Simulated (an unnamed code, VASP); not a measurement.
# AlAs in two plane-wave programs

Wanted: the spread between two codes on one cell, functional and k mesh. The cell is taken from a series of runs on this material, whose earlier steps may have relaxed, scaled, displaced or heated it; both programs get it as it stands.

Calculated with the unnamed code; plane waves, with VASP 6.6.1 beside it; PBEsol.

## Step 1: Set-up

The cell holds 2 atoms: 1 Al and 1 As. Cell: a = 4.187 Å, b = 4.067 Å, c = 24.700 Å, α = 90.0°, β = 90.0°, γ = 121.0°. Vacuum lies along c.

## Step 2: unnamed code: zone-centre phonons, PBEsol, pair 1

The unnamed code runs on its PAW soft_1 files.

Second derivatives magnify differences that forces hide, and they need a tight electronic threshold.

File input.yaml:

```yaml
crystal:
  lattice:
    - [4.1874752634, 0.0, 0.0]
    - [-2.0937376317, 3.4869807268, 0.0]
    - [0.0, 0.0, 24.7]
  atoms:
    - { symbol: Al, position: [0.3311476747, 0.6622953494, 0.4116616293] }
    - { symbol: As, position: [0.6688523253, 0.3377046506, 0.3980549699] }
  periodic: [true, true, false]
kpoints:
  mp_grid: { grid: [9, 9, 1] }
hamiltonian:
  xc: pbesol
  pseudopotentials: { kind: paw, paw: { folder: soft_1 }, xc_functional: pbe }
scf:
  occupations: { method: fixed }
output:
  eigenvalues: true
phonons:
  method: dfpt
```

Command:

```bash
dft run input.yaml --threads 4 --pin off --max-ram 16384MiB --backend cpu --events-out ev --progress --plain --runs-dir out
```

Numbers of over 12 decimals in the logs are rounded to 6 here.

The log of the run:

```text
zone centre: on kpoints.mp_grid the ground state, and the responses unless they are solved on pairs of k-points, stand on 25 of the mesh's 81 k-points, reduced under 2 symmetry operations, with k and −k counted as one. Each operation leaves every solved displacement unchanged or reverses it
Engine: dft, aarch64-unknown-linux-gnu
Pseudopotentials: kind: paw
Pseudopotential: Al, paw, valence charge 3, recommended cutoff 420 eV (normal), soft_1/Al.paw
Pseudopotential: As, paw, valence charge 15, recommended cutoff 420 eV (normal), soft_1/As.paw
Functional definition: PBEsol
  exchange = pbesol_x
  correlation = pbesol_c
Crystal: 2 atoms, lattice volume = 360.661 Å³
Basis set: ecut = 420 eV, 6967 PW (Γ), exchange–correlation on 60×60×360 points (8 copies of the dense FFT grid, shifted against one another)
Bands: 13, of which v1, the nominal top of the filled ones, is band 9 counted from 1 (8 counted from 0)
Symmetry: 2 space group operations
k-points: 25 of 81 (time reversal used)
Non-local potential: Al, projectors of the file, l = 0: 2, l = 1: 2, l = 2: 1
Non-local potential: As, projectors of the file, l = 0: 2, l = 1: 2, l = 2: 3, l = 3: 1
PAW form: soft (Blöchl's): semilocal exchange-correlation on the pseudo side does not see the compensation charge
PAW frozen core: Al, regenerated for the run's functional, and the local potential with it (the file was generated under x = pbe(κ = 0.804, μ = 0.219515), c = pbe(β = 0.066725))
PAW frozen core: As, regenerated for the run's functional, and the local potential with it (the file was generated under x = pbe(κ = 0.804, μ = 0.219515), c = pbe(β = 0.066725))
PAW one-centre angular grid: Al, 110 points (default); XC on 64 Gauss nodes
PAW one-centre angular grid: As, 590 points (default); XC on 64 Gauss nodes
Initial density: superposition of atomic densities (neutral atoms: chi_scale 0, normalization atom)
Initial wavefunctions: pseudopotential atomic-orbital guess
Functional: x = pbesol(κ = 0.804, μ = 0.123457), c = pbesol(β = 0.046)
SCF iter   1: F=—  HF=-5337.752917 eV  |F-HF|=—  |Δ(HF+E_count)|=         —  Δρ=1.53e-2  dr2=1.67e0  ethr=3.10e-3  ⟨swp⟩=6.3  Hψ=1978  notcnv=0  defer=43
preconditioner: auto → none  [insulator: Δε(μ)=1.640 eV  Ē_g=9.229 eV  n_scr=12 (ndim 8)  ℏωp=5.5 eV  f_vac=0.774  ε∞_Penn≈1.4]
SCF iter   2: F=—  HF=-5337.369288 eV  |F-HF|=—  |Δ(HF+E_count)|=   3.84e-1  Δρ=6.90e-3  dr2=4.83e-1  ethr=3.10e-3  ⟨swp⟩=4.6  Hψ=884  notcnv=0  defer=48
SCF iter   3: F=—  HF=-5337.303911 eV  |F-HF|=—  |Δ(HF+E_count)|=   6.54e-2  Δρ=4.04e-3  dr2=2.14e-1  ethr=2.68e-3  ⟨swp⟩=3.6  Hψ=738  notcnv=0  defer=50
SCF iter   4: F=—  HF=-5337.265964 eV  |F-HF|=—  |Δ(HF+E_count)|=   3.79e-2  Δρ=1.98e-3  dr2=2.60e-2  ethr=1.19e-3  ⟨swp⟩=2.5  Hψ=589  notcnv=0  defer=45
SCF iter   5: F=—  HF=-5337.259377 eV  |F-HF|=—  |Δ(HF+E_count)|=   6.59e-3  Δρ=5.71e-4  dr2=1.87e-3  ethr=1.44e-4  ⟨swp⟩=2.9  Hψ=552  notcnv=0  defer=50
SCF iter   6: F=—  HF=-5337.259080 eV  |F-HF|=—  |Δ(HF+E_count)|=   2.97e-4  Δρ=9.92e-5  dr2=3.85e-5  ethr=1.04e-5  ⟨swp⟩=3.2  Hψ=528  notcnv=0  defer=50
SCF iter   7: F=—  HF=-5337.259080 eV  |F-HF|=—  |Δ(HF+E_count)|=   1.61e-7  Δρ=2.12e-5  dr2=3.56e-6  ethr=2.14e-7  ⟨swp⟩=2.8  Hψ=476  notcnv=0  defer=50
SCF iter   8: F=—  HF=-5337.259080 eV  |F-HF|=—  |Δ(HF+E_count)|=   2.25e-7  Δρ=4.70e-6  dr2=1.38e-7  ethr=1.98e-8  ⟨swp⟩=3.1  Hψ=502  notcnv=0  defer=49
SCF iter   9: F=—  HF=-5337.259083 eV  |F-HF|=—  |Δ(HF+E_count)|=   3.14e-6  Δρ=5.74e-7  dr2=1.62e-9  ethr=7.65e-10  ⟨swp⟩=3.6  Hψ=701  notcnv=0  defer=48
SCF iter  10: F=—  HF=-5337.259083 eV  |F-HF|=—  |Δ(HF+E_count)|=  6.90e-10  Δρ=1.82e-7  dr2=1.38e-10  ethr=8.98e-12  ⟨swp⟩=3.1  Hψ=643  notcnv=0  defer=48
SCF iter  11: F=-5337.259083 eV  HF=-5337.259083 eV  |F-HF|=3.46e-11  |Δ(HF+E_count)|=  4.07e-10  Δρ=4.25e-8  dr2=7.34e-12  ethr=1.00e-12  ⟨swp⟩=18.6  Hψ=3246  notcnv=0
SCF 1 converged in 11 iterations: F = -5337.259083 eV  dr2 = 7.34e-12
  greatest PAW one-centre occupation: 0.999 electrons in one spin orbital (limit 2), on the As atom at site 1 (counted from 0), in its partial waves of l = 2
DFPT response loops at Γ: preconditioner auto → none (the input reference at scf.mixing.eps_inf says where Resta's filter doesn't serve); β = 0.50; Broyden in place of MSR1
SCF converged after 11 iterations
Free energy (F): -5337.259083 eV
Harris-Foulkes:  -5337.259083 eV  (|F-HF|=3.46e-11)
Internal energy: -5337.259083 eV  (E = F + TS)
E sigma→0 (E₀):  -5337.259083 eV
Fermi energy:    -5.262611 eV
--- Per-component energies (eV) ---
  E_band       = -472.210471
  E_kinetic    = 117.800887
  E_local      = -13519.323948  (includes V_loc(G=0)·N_el)
  E_nonlocal   = -381.795146
  E_hartree    = 6764.206795
  E_xc         = -105.301255
  E_vxc        = -100.311426  (∫ρ·V_xc dr)
  E_paw        = -2427.988212  (= ΣΔE_a)
  E_vpaw       = -116.994484  (= ΣTr[D̂ρ^β])
  E_aug_tail   = -0.000009  (compensation charges beyond the density's cutoff)
  E_ewald      = 4214.156235
  E_core_change = 0.985569  (= ΣΔE_core)
  E_smearing   = -0.000000  (= −TS)
  E_closure    = -0.000000  (closes the sum)
  Σ components = -5337.259083   (vs F -5337.259083, Δ=0.00e0)
--- Band table (eV; the first three rows and the last of 25) ---
  k-point 0: bands = [... 5 lower, -16.1503, -7.1983, -6.1682, -5.8925, -3.9647, -1.3347 (-1.3349°), -0.8863, -0.6199]
  k-point 1: bands = [... 5 lower, -16.0528, -7.2034, -6.7050, -6.3452, -3.2524, -1.2788 (-1.2789°), -0.6726, -0.4434]
  k-point 2: bands = [... 5 lower, -15.7799, -8.3308, -6.7210, -6.6428, -2.9565, -1.3547 (-1.3547°), -0.1258, 0.2769]
  k-point 24: bands = [... 5 lower, -15.2956, -9.8260, -7.7382, -5.9209, -2.4139, -0.5955 (-0.5955°), -0.1914, 0.6927]
  ° read free of the cell's end (the report's vacuum.weakly_bound_levels)
--- Phonons (Γ-DFPT): 6 representative perturbations + reference, on 25 of 81 k-points (Σ response iterations 22) ---
  k mesh reduced under 2 symmetry operations, with k and −k counted as one. Each operation leaves every solved displacement unchanged or reverses it
  ASR residual: 3.736e-5 → 0.000e0 eV/Å²; symmetrization residual: 1.864e-6 eV/Å²
  ASR residual per site (eV/Å²): 2.05e-5 3.74e-5
  Γ frequencies (cm⁻¹): 0.00 0.00 0.00 101.24 387.22 394.49
  non-analytic LO–TO correction: not included (Born effective charges unavailable; polar crystals: no LO–TO splitting at Γ)
```

Wall time 24 s (4 threads of Arm Neoverse V1, shared host); peak memory 0.96 GiB.

Reading the cycles: dr2 is the Hartree energy of the density residual (eV), the measure of convergence; HF is the Harris–Foulkes estimate of the energy, which meets the free energy F at convergence.

(Part 1 of 3 ends here.)

[Lines on the potential files, build, host, timing and source positions are cut from VASP's logs without a mark.]

[Logs are printed without paths, hosts, clocks, repeated set-up lines and the standing remarks that a program may print on its own settings, such as how far it seeks lower states.]

[Hosts, paths, dates, database ids (printed as entryN), source tags and the programs' standing remarks are cut or masked in the printed files.]

[VASP runs that did not converge can be left out without a line of their own.]
